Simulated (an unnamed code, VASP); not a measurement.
# TiO2: VASP beside the unnamed code, part 2 of 3

Aim: how closely do two programs agree when they are given the same cell, functional and k mesh? The cell is taken from a series of runs on this material, whose earlier steps may have relaxed, scaled, displaced or heated it; both programs get it as it stands.

VASP 6.6.1 and the unnamed code.

So far: Set-up; the unnamed code: zone-centre phonons, PBE, pair 1.

## (3) VASP: zone-centre phonons, PBE, pair 1

Level of this step: PBE, no spin polarisation; plane waves and PAW (Ti_sv, O) (VASP).

The same cell, functional and mesh now go to VASP, with its own data sets.

Lines of VASP's logs that name or quote its potential files are left out.

The input, INCAR:

```
SYSTEM = TiO2
PREC = Accurate
ENCUT = 600
EDIFF = 1E-08
NELM = 120
ISMEAR = 0
SIGMA = 0.01
LREAL = .FALSE.
ALGO = Normal
GGA = PE
NBANDS = 18
LASPH = .TRUE.
LORBIT = 11
LWAVE = .FALSE.
LCHARG = .FALSE.
ISIF = 2
LDIPOL = .TRUE.
IDIPOL = 3
DIPOL = 0.5 0.5 0.348
LVHAR = .TRUE.
IBRION = 8
GGA_COMPAT = .FALSE.
EFERMI = MIDGAP
NELMDL = -8
KPAR = 2
```

The input, POSCAR:

```
TiO2
1.0
    2.8816503617      0.0000000000      0.0000000000
   -1.4408251808      2.6203615390      0.0000000000
    0.0000000000      0.0000000000     28.7000000000
Ti O
1 2
Direct
    0.3309449651      0.6618899302      0.3484320557
    0.6678608508      0.3357217017      0.3874180377
    0.6678608508      0.3357217017      0.3094460737
```

The input, KPOINTS:

```
Automatic mesh
0
Gamma
12 12 1
0 0 0
```

The projector-augmented-wave data sets are Ti_sv and O (PBE family, release 64).

The run is started by

```sh
> mpirun -np 2 vasp_std
```

Numbers of over 12 decimals in the logs are rounded to 6 here.

The program printed:

```text
[banner, memory and clock lines left out]
running    2 mpi-ranks, on    1 nodes
 distrk:  each k-point on    1 cores,    2 groups
 distr:  one band on    1 cores,    1 groups

 POSCAR found type information on POSCAR TiO
 POSCAR found :  2 types and       3 ions
 LDA part: xc-table for (Slater+PW92), standard interpolation
 POSCAR, INCAR and KPOINTS ok, starting setup
 FFT: planning ... GRIDC
 FFT: planning ... GRID_SOFT
 FFT: planning ... GRID
 WAVECAR not read
 entering main loop
       N       E                     dE             d eps       ncg     rms          rms(c)
DAV:   1     0.234980775429E+03    0.23498E+03   -0.12330E+04  1892   0.118E+03
DAV:   2     0.457302956095E+01   -0.23041E+03   -0.22263E+03  2158   0.298E+02
DAV:   3    -0.321842883270E+02   -0.36757E+02   -0.36601E+02  2352   0.123E+02
DAV:   4    -0.335956036905E+02   -0.14113E+01   -0.14092E+01  2240   0.235E+01
DAV:   5    -0.336752597022E+02   -0.79656E-01   -0.79627E-01  2336   0.417E+00
DAV:   6    -0.336767905039E+02   -0.15308E-02   -0.15308E-02  2122   0.574E-01
DAV:   7    -0.336768241338E+02   -0.33630E-04   -0.33630E-04  2364   0.842E-02
DAV:   8    -0.336768245006E+02   -0.36682E-06   -0.36682E-06  2178   0.935E-03    0.204E+01
DAV:   9    -0.277832734097E+02    0.58936E+01   -0.70966E+01  1904   0.788E+01    0.205E+01
DAV:  10    -0.266282221880E+02    0.11551E+01   -0.61623E+01  1866   0.600E+01    0.968E+00
DAV:  11    -0.252450712132E+02    0.13832E+01   -0.28043E+00  1756   0.191E+01    0.377E+00
DAV:  12    -0.250634207941E+02    0.18165E+00   -0.10700E+00  2252   0.874E+00    0.159E+00
DAV:  13    -0.250680915092E+02   -0.46707E-02   -0.10768E-01  1808   0.309E+00    0.509E-01
DAV:  14    -0.250721836545E+02   -0.40921E-02   -0.20765E-02  2276   0.111E+00    0.750E-01
[...]
DAV:  25    -0.250644211099E+02   -0.66169E-05   -0.61470E-07  1886   0.705E-03    0.541E-04
DAV:  26    -0.250644251887E+02   -0.40787E-05   -0.19504E-07  1864   0.224E-03    0.496E-04
DAV:  27    -0.250644265222E+02   -0.13336E-05   -0.34712E-08  1742   0.125E-03    0.282E-04
DAV:  28    -0.250644270373E+02   -0.51507E-06   -0.62600E-09  1392   0.442E-04    0.242E-04
DAV:  29    -0.250644274343E+02   -0.39700E-06   -0.10485E-08  1490   0.969E-04    0.850E-05
DAV:  30    -0.250644275636E+02   -0.12931E-06   -0.15050E-09  1270   0.206E-04    0.916E-05
DAV:  31    -0.250644275918E+02   -0.28144E-07   -0.35607E-10  1026   0.252E-04    0.256E-05
DAV:  32    -0.250644276004E+02   -0.86384E-08    0.85343E-11  1012   0.892E-05
   1 F= -.25064428E+02 E0= -.25064428E+02  d E =0.000000E+00
 Linear response reoptimize wavefunctions to high precision
DAV:   1    -0.250644276053E+02   -0.48990E-08    0.17602E-10  1130   0.433E-05
DAV:   2    -0.250644276054E+02   -0.72760E-10    0.20977E-10   996   0.139E-05
 Linear response DOF=           6
 Linear response progress:
  Degree of freedom:   1/  6
       N       E                     dE             d eps       ncg     rms          rms(c)
RMM:   1    -0.672646267149E+00   -0.67265E+00    0.10354E+01  2742   0.127E+02
RMM:   2    -0.651608119296E+00    0.21038E-01   -0.14006E-01  4352   0.342E+00    0.270E-01
RMM:   3    -0.648717331914E+00    0.28908E-02   -0.23437E-02  5007   0.907E-01    0.147E-01
RMM:   4    -0.647732452675E+00    0.98488E-03   -0.14066E-02  5351   0.468E-01    0.288E-02
RMM:   5    -0.648570943536E+00   -0.83849E-03   -0.25028E-03  5826   0.181E-01    0.242E-02
RMM:   6    -0.649474032820E+00   -0.90309E-03   -0.26298E-04  5383   0.700E-02    0.902E-03
RMM:   7    -0.649738693163E+00   -0.26466E-03   -0.74670E-05  5599   0.369E-02    0.345E-03
RMM:   8    -0.649691837190E+00    0.46856E-04   -0.10939E-05  5885   0.168E-02    0.940E-04
RMM:   9    -0.649632649456E+00    0.59188E-04   -0.10702E-06  5783   0.895E-03    0.188E-03
RMM:  10    -0.649686065491E+00   -0.53416E-04    0.44456E-07  5433   0.494E-03    0.542E-04
RMM:  11    -0.649704272846E+00   -0.18207E-04    0.28289E-07  5999   0.282E-03    0.856E-05
RMM:  12    -0.649712227993E+00   -0.79551E-05   -0.64956E-07  6057   0.162E-03    0.148E-04
[...]
RMM:  19    -0.695985389666E+00    0.76200E-06   -0.12191E-07  3300   0.261E-04    0.589E-06
RMM:  20    -0.695985517642E+00   -0.12798E-06   -0.11711E-07  3518   0.201E-04    0.550E-06
RMM:  21    -0.695985292289E+00    0.22535E-06   -0.61069E-08  3240   0.168E-04    0.809E-06
RMM:  22    -0.695985150680E+00    0.14161E-06   -0.42207E-08  3310   0.137E-04    0.126E-05
RMM:  23    -0.695985181912E+00   -0.31232E-07   -0.36187E-08  3525   0.110E-04    0.145E-05
RMM:  24    -0.695985159194E+00    0.22718E-07   -0.26775E-08  3150   0.916E-05    0.193E-05
RMM:  25    -0.695985147752E+00    0.11442E-07   -0.99478E-09  3236   0.757E-05    0.197E-05
RMM:  26    -0.695985142800E+00    0.49525E-08   -0.91422E-09  3149   0.643E-05    0.247E-05
 first order change of Fermi-energy   0.95088E+00
 force on displaced ion       1 direction 2 :  -0.000  -9.386   0.000
 Linear response progress:
  Degree of freedom:   3/  6
       N       E                     dE             d eps       ncg     rms          rms(c)
RMM:   1    -0.955255668802E+00   -0.95526E+00    0.21187E+00  1597   0.125E+02
RMM:   2    -0.976308188134E+00   -0.21053E-01   -0.12800E-01  2511   0.307E+00    0.746E-01
[...]
RMM:  26    -0.951422050921E+00   -0.44128E-07   -0.15891E-09  3258   0.797E-06    0.228E-07
RMM:  27    -0.951422068657E+00   -0.17736E-07   -0.24962E-09  3089   0.530E-06    0.152E-07
RMM:  28    -0.951422071793E+00   -0.31354E-08    0.63089E-09  2581   0.355E-06    0.113E-07
 first order change of Fermi-energy   0.12246E+00
 force on displaced ion       1 direction 3 :   0.000   0.028 -57.608
 Linear response progress:
  Degree of freedom:   4/  6
       N       E                     dE             d eps       ncg     rms          rms(c)
RMM:   1    -0.366343863465E+00   -0.36634E+00    0.16401E-01  5978   0.381E+00
RMM:   2    -0.353778504910E+00    0.12565E-01   -0.13640E-02  4935   0.927E-01    0.194E-01
RMM:   3    -0.355665364874E+00   -0.18869E-02   -0.32169E-03  5863   0.313E-01    0.104E-01
RMM:   4    -0.357622515814E+00   -0.19572E-02   -0.93177E-04  5693   0.191E-01    0.249E-02
RMM:   5    -0.357887064022E+00   -0.26455E-03   -0.37556E-04  6565   0.860E-02    0.654E-03
RMM:   6    -0.357883035761E+00    0.40283E-05   -0.72868E-05  6615   0.382E-02    0.470E-03
RMM:   7    -0.357876287418E+00    0.67483E-05   -0.19767E-05  6635   0.186E-02    0.341E-03
RMM:   8    -0.357871003114E+00    0.52843E-05   -0.15558E-05  6383   0.107E-02    0.734E-04
RMM:   9    -0.357872793854E+00   -0.17907E-05   -0.82401E-06  6670   0.573E-03    0.213E-04
RMM:  10    -0.357875053911E+00   -0.22601E-05   -0.20776E-06  6652   0.312E-03    0.146E-04
RMM:  11    -0.357875376722E+00   -0.32281E-06   -0.18198E-06  6705   0.173E-03    0.514E-05
RMM:  12    -0.357875063028E+00    0.31369E-06   -0.14168E-06  6786   0.986E-04    0.341E-05
RMM:  13    -0.357874747925E+00    0.31510E-06   -0.89041E-07  6813   0.559E-04    0.186E-05
RMM:  14    -0.357874693522E+00    0.54403E-07   -0.37273E-07  6779   0.322E-04    0.155E-05
RMM:  15    -0.357874683301E+00    0.10221E-07   -0.28516E-07  6731   0.188E-04    0.592E-06
RMM:  16    -0.357874642049E+00    0.41252E-07   -0.11242E-07  6756   0.110E-04    0.379E-06
RMM:  17    -0.357874641040E+00    0.10087E-08   -0.62980E-08  6887   0.629E-05    0.299E-06
 first order change of Fermi-energy  -0.48657E-04
 force on displaced ion       2 direction 1 :   1.001   0.082  -0.006
 Linear response progress:
  Degree of freedom:   5/  6
       N       E                     dE             d eps       ncg     rms          rms(c)
RMM:   1    -0.366924912537E+00   -0.36692E+00    0.16651E-01  3435   0.373E+00
RMM:   2    -0.354756762767E+00    0.12168E-01   -0.12616E-02  2889   0.881E-01    0.188E-01
RMM:   3    -0.356525748445E+00   -0.17690E-02   -0.27748E-03  3372   0.301E-01    0.102E-01
RMM:   4    -0.358328264043E+00   -0.18025E-02   -0.91939E-04  3287   0.195E-01    0.494E-02
RMM:   5    -0.358529854537E+00   -0.20159E-03   -0.35881E-04  3424   0.107E-01    0.218E-02
RMM:   6    -0.358662302446E+00   -0.13245E-03   -0.12391E-04  3670   0.587E-02    0.529E-03
RMM:   7    -0.358622553749E+00    0.39749E-04   -0.39882E-05  3767   0.292E-02    0.288E-03
RMM:   8    -0.358612669684E+00    0.98841E-05   -0.95594E-06  3754   0.149E-02    0.152E-03
RMM:   9    -0.358627687025E+00   -0.15017E-04   -0.39695E-06  3786   0.807E-03    0.557E-04
RMM:  10    -0.358631393499E+00   -0.37065E-05   -0.67374E-07  3865   0.439E-03    0.222E-04
RMM:  11    -0.358631198895E+00    0.19460E-06    0.11424E-06  3934   0.248E-03    0.108E-04
RMM:  12    -0.358630592457E+00    0.60644E-06   -0.76469E-07  3832   0.142E-03    0.526E-05
RMM:  13    -0.358630264004E+00    0.32845E-06   -0.67697E-08  3839   0.803E-04    0.437E-05
RMM:  14    -0.358630371811E+00   -0.10781E-06    0.98696E-08  3763   0.485E-04    0.225E-05
RMM:  15    -0.358630422025E+00   -0.50214E-07    0.17277E-09  3951   0.272E-04    0.108E-05
RMM:  16    -0.358630361766E+00    0.60259E-07    0.12499E-07  3719   0.171E-04    0.508E-06
RMM:  17    -0.358630372153E+00   -0.10387E-07    0.50668E-08  3865   0.986E-05    0.377E-06
RMM:  18    -0.358630374518E+00   -0.23655E-08    0.14974E-08  3758   0.597E-05    0.253E-06
 first order change of Fermi-energy  -0.47514E+00
 force on displaced ion       2 direction 2 :   0.000   0.917   1.047
 Linear response progress:
  Degree of freedom:   6/  6
       N       E                     dE             d eps       ncg     rms          rms(c)
RMM:   1    -0.445015504019E+00   -0.44502E+00   -0.44918E-02  3432   0.486E+00
RMM:   2    -0.395455133320E+00    0.49560E-01   -0.22779E-02  2986   0.110E+00    0.422E-01
RMM:   3    -0.398018454639E+00   -0.25633E-02   -0.15262E-02  2908   0.721E-01    0.481E-01
[... 12 lines left out ...]
RMM:  16    -0.395407876717E+00    0.31330E-05    0.75095E-07  3614   0.540E-04    0.626E-05
RMM:  17    -0.395406624046E+00    0.12527E-05    0.63487E-07  3776   0.285E-04    0.205E-05
RMM:  18    -0.395405442176E+00    0.11819E-05   -0.25133E-07  3619   0.178E-04    0.119E-05
RMM:  19    -0.395404691262E+00    0.75091E-06    0.40764E-07  3637   0.125E-04    0.738E-06
RMM:  20    -0.395404448587E+00    0.24267E-06   -0.65629E-08  3657   0.815E-05    0.307E-06
RMM:  21    -0.395404398103E+00    0.50484E-07    0.23620E-07  3797   0.486E-05    0.333E-06
RMM:  22    -0.395404432698E+00   -0.34595E-07   -0.86935E-09  3453   0.342E-05    0.236E-06
RMM:  23    -0.395404438309E+00   -0.56115E-08    0.42735E-08  3628   0.217E-05    0.820E-07
 first order change of Fermi-energy  -0.21647E+01
 force on displaced ion       2 direction 3 :   0.000   1.300 -11.793
 Linear response finished
```

Parts of OUTCAR (step 3):

```text
ion  position               nearest neighbor table
   1  0.331  0.662  0.348-   2 2.01   3 2.01   2 2.01   3 2.01   2 2.09   3 2.09
   2  0.668  0.336  0.387-   1 2.01   1 2.01   1 2.09
   3  0.668  0.336  0.309-   1 2.01   1 2.01   1 2.09

  LATTYP: Found a base centered orthorhombic cell.
 ALAT       =     2.8816503617
 B/A-ratio  =     1.8186533480
 C/A-ratio  =     9.9595705230

 Subroutine GETGRP returns: Found  4 space group operations
 (whereof  2 operations were pure point group operations)

The static configuration has the point symmetry C_1h.
 The point group associated with its full space group is C_2v.

 Found     43 irreducible k-points:

   k-points           NKPTS =     43   k-points in BZ     NKDIM =     43   number of bands    NBANDS=     18

   dimension x,y,z NGX =    24 NGY =   24 NGZ =  240
   dimension x,y,z NGXF=    48 NGYF=   48 NGZF=  480

   ENCUT  =  600.0 eV  44.10 Ry    6.64 a.u.   5.76  5.97 57.32*2*pi/ulx,y,z

   NELECT =      24.0000    total number of electrons

 k-points in reciprocal lattice and weights: Automatic mesh
   0.00000000  0.00000000  0.00000000       0.007
   0.08333333  0.00000000  0.00000000       0.028
   0.16666667 -0.00000000  0.00000000       0.028
   0.25000000  0.00000000  0.00000000       0.028
   0.33333333  0.00000000  0.00000000       0.028
   0.41666667  0.00000000  0.00000000       0.028
   0.50000000  0.00000000  0.00000000       0.014
   0.00000000  0.08333333  0.00000000       0.014
   0.08333333  0.08333333  0.00000000       0.028
[...]
0.16666667  0.41666667  0.00000000       0.014
   0.00000000  0.50000000  0.00000000       0.007

 dipolmoment           0.000000      0.000000      0.000000 electrons x Angstroem

 average (electrostatic) potential at core
       1 -87.5804       2 -80.5971       3 -80.5971

  Total       -1.3998471     -3.3415144      0.0557465     -0.0000000      0.0000000      0.0000000
  in kB      -10.3492001    -24.7041274      0.4121394     -0.0000000      0.0000000      0.0000000
  external PRESSURE =     -11.5470627 kB  Pullay stress =       0.0000000 kB

  energy-cutoff  :      600.00
  volume of cell :      216.71
      direct lattice vectors                 reciprocal lattice vectors
     2.881650362  0.000000000  0.000000000     0.347023363  0.190813364  0.000000000
    -1.440825181  2.620361539  0.000000000     0.000000000  0.381626728  0.000000000
     0.000000000  0.000000000 28.700000000     0.000000000  0.000000000  0.034843206

 POSITION                                       TOTAL-FORCE (eV/Angst)
 -----------------------------------------------------------------------------------
      0.00000      1.73439     10.00000         0.000000      0.024910      0.000000
      1.44083      0.87971     11.11890        -0.000000     -0.012455      0.061012
      1.44083      0.87971      8.88110        -0.000000     -0.012455     -0.061012
 -----------------------------------------------------------------------------------
    total drift:                                0.000001     -0.000334     -0.000013

 Eigenvectors and eigenvalues of the dynamical matrix
 ----------------------------------------------------

   1 f  =   21.367045 THz   134.253106 2PiTHz  712.727918 cm-1    88.366960 meV
             X         Y         Z           dx          dy          dz
      0.000000  1.734391 10.000000     0.000000    0.037413   -0.000000
      1.440825  0.879712 11.118898    -0.000000   -0.032298    0.705873
      1.440825  0.879712  8.881102    -0.000000   -0.032298   -0.705873

   2 f  =   18.450971 THz   115.930868 2PiTHz  615.458135 cm-1    76.307049 meV
             X         Y         Z           dx          dy          dz
      0.000000  1.734391 10.000000    -0.000000    0.000000   -0.950125
      1.440825  0.879712 11.118898    -0.000000   -0.027707    0.218778
      1.440825  0.879712  8.881102     0.000000    0.027707    0.218778

   3 f  =   11.332610 THz    71.204886 2PiTHz  378.015166 cm-1    46.867886 meV
             X         Y         Z           dx          dy          dz
      0.000000  1.734391 10.000000     0.632771    0.000000    0.000000
      1.440825  0.879712 11.118898    -0.547540   -0.000000   -0.000000
      1.440825  0.879712  8.881102    -0.547540   -0.000000    0.000000

   4 f  =   10.894920 THz    68.454800 2PiTHz  363.415409 cm-1    45.057748 meV
             X         Y         Z           dx          dy          dz
      0.000000  1.734391 10.000000    -0.000000    0.631070   -0.000000
      1.440825  0.879712 11.118898     0.000000   -0.546930   -0.041750
      1.440825  0.879712  8.881102     0.000000   -0.546930    0.041750

   5 f/i=    0.002336 THz     0.014679 2PiTHz    0.077928 cm-1     0.009662 meV
             X         Y         Z           dx          dy          dz
      0.000000  1.734391 10.000000     0.774339   -0.000000   -0.000000
      1.440825  0.879712 11.118898     0.447437   -0.000000    0.000000
      1.440825  0.879712  8.881102     0.447437   -0.000000   -0.000000

   6 f/i=    0.010702 THz     0.067245 2PiTHz    0.356992 cm-1     0.044261 meV
             X         Y         Z           dx          dy          dz
      0.000000  1.734391 10.000000    -0.000000   -0.774823   -0.000000
      1.440825  0.879712 11.118898    -0.000000   -0.447017    0.000080
      1.440825  0.879712  8.881102    -0.000000   -0.447017   -0.000080

   7 f/i=    9.752662 THz    61.277782 2PiTHz  325.313787 cm-1    40.333751 meV
             X         Y         Z           dx          dy          dz
      0.000000  1.734391 10.000000    -0.000000    0.000000   -0.136968
      1.440825  0.879712 11.118898    -0.000000    0.667301   -0.212907
      1.440825  0.879712  8.881102     0.000000   -0.667301   -0.212907

   8 f/i=   10.371814 THz    65.168031 2PiTHz  345.966482 cm-1    42.894358 meV
             X         Y         Z           dx          dy          dz
      0.000000  1.734391 10.000000     0.000000   -0.000000    0.000000
      1.440825  0.879712 11.118898    -0.707107   -0.000000    0.000000
      1.440825  0.879712  8.881102     0.707107    0.000000    0.000000

   9 f/i=   12.096369 THz    76.003728 2PiTHz  403.491440 cm-1    50.026540 meV
             X         Y         Z           dx          dy          dz
      0.000000  1.734391 10.000000    -0.000000    0.000000    0.280183
      1.440825  0.879712 11.118898     0.000000    0.232254    0.637814
      1.440825  0.879712  8.881102    -0.000000   -0.232254    0.637814

 ELASTIC MODULI CONTR FROM IONIC RELAXATION (kBar)
 Direction    XX          YY          ZZ          XY          YZ          ZX
 --------------------------------------------------------------------------------
 XX         -15.5239    -11.9080    -93.7617     -0.0000     -0.0000     -0.0000
 YY         -11.9080    -45.1737    -81.6289     -0.0000     -0.0000     -0.0000
 ZZ         -93.7617    -81.6289   -568.9183     -0.0000     -0.0000     -0.0000
 XY          -0.0000     -0.0000     -0.0000     -0.5276      0.0000      0.0000
 YZ          -0.0000     -0.0000     -0.0000      0.0000     -0.7058     -0.0000
 ZX          -0.0000     -0.0000     -0.0000      0.0000     -0.0000      0.0000
 --------------------------------------------------------------------------------

 vacuum level on the upper side and lower side of the slab         1.923         1.923
```

This run has no spin polarisation, so a moment on Ti, if there is one, isn't seen. The gap is read on the k-mesh alone, so it is an upper bound where the band edges lie off the mesh. Energies printed during the response cycles are not total energies of the cell.

## (4) Comparison

Known differences besides the potentials themselves: fixed occupations in the unnamed code, narrow Gaussian smearing in VASP; the unnamed code cuts the interaction across the vacuum, VASP repeats the sheet with a dipole correction (LDIPOL); the cutoff is 420 eV in the unnamed code and 600 eV in VASP. Total energies have different zeros and are not compared.

The two programs side by side:

| quantity | unnamed code | VASP | difference |
| --- | --- | --- | --- |
| frequency 3 of the sorted lists (cm⁻¹) | 0.0 | -325.3 | +325.3 |

That frequency is where the two lists differ most. Here are all the zone-centre modes by rising frequency (cm⁻¹; imaginary ones negative). Three are rigid translations and should lie at zero:

| program | modes |
| --- | --- |
| unnamed code | -347.3, -337.6, 0.0, 0.0, 0.0, 357.6, 371.7, 563.7, 711.9 |
| VASP | -403.5, -346.0, -325.3, -0.4, -0.1, 363.4, 378.0, 615.5, 712.7 |

Not compared: the zone-centre modes one by one (VASP has an acoustic mode far from zero). Where the cell holds vacuum, a pressure given here is an average over it and none of the material.

## Rerun: the dipole correction in a response run

The input of VASP's phonon run in step 3 combines linear response (IBRION = 8) with the dipole correction (LDIPOL). VASP doesn't warn of that, but in this version the combination can spoil the modes that move atoms along the normal. The modes show it: a free slab can be moved in any direction at no cost, so three of them must be zero, yet only two lie within 10 cm⁻¹ of zero.

The rerun leaves the dipole correction out. Changes to INCAR:

```diff
-LDIPOL = .TRUE.
-IDIPOL = 3
-DIPOL = 0.5 0.5 0.348
-LVHAR = .TRUE.
-KPAR = 2
+KPAR = 8
```

KPAR shares the k points among the ranks. The runs side by side:

| run | LDIPOL |
| --- | --- |
| first run | on |
| rerun | off |
| finite displacements | on |

The modes in cm⁻¹, with imaginary ones negative and each column sorted, so that a row need not be the same vibration throughout:

| no. | first run | rerun | finite displacements | unnamed code, unchanged |
| --- | --- | --- | --- | --- |
| 1 | -403.5 | -346.0 | -345.2 | -347.3 |
| 2 | -346.0 | -335.6 | -335.7 | -337.6 |
| 3 | -325.3 | -0.4 | -0.1 | 0.0 |
| 4 | -0.4 | -0.1 | -0.1 | 0.0 |
| 5 | -0.1 | 0.0 | -0.1 | 0.0 |
| 6 | 363.4 | 363.4 | 363.2 | 357.6 |
| 7 | 378.0 | 378.0 | 378.3 | 371.7 |
| 8 | 615.5 | 562.2 | 564.8 | 563.7 |
| 9 | 712.7 | 712.1 | 712.1 | 711.9 |

Finite displacements (IBRION = 6) are an independent check, and do work with the dipole correction. Row by row, the rerun and that check differ by at most 2.7 cm⁻¹. Differences are taken before rounding. The first run was on 2 MPI ranks of Intel Xeon 6975P-C (Granite Rapids), shared host. The new runs used another build of VASP 6.6.1, on 8 MPI ranks of AMD EPYC (Zen 3) in a virtual machine, shared host.

Row by row, the first run and the rerun differ most at no. 1 (-403.5 against -346.0 cm⁻¹), no. 3 (-325.3 against -0.4 cm⁻¹) and no. 8 (615.5 against 562.2 cm⁻¹). Row by row, the rerun and the unnamed code differ by at most 6.4 cm⁻¹. The new values replace the first ones. The other numbers above are still those of the first settings.

(Continued in part 3 of 3.)

[Lines on the potential files, build, host, timing and source positions are cut from VASP's logs without a mark.]

[Logs are printed without paths, hosts, clocks, repeated set-up lines and the standing remarks that a program may print on its own settings, such as how far it seeks lower states.]

[Hosts, paths, dates, database ids (printed as entryN), source tags and the programs' standing remarks are cut or masked in the printed files.]

[VASP runs that did not converge can be left out without a line of their own.]
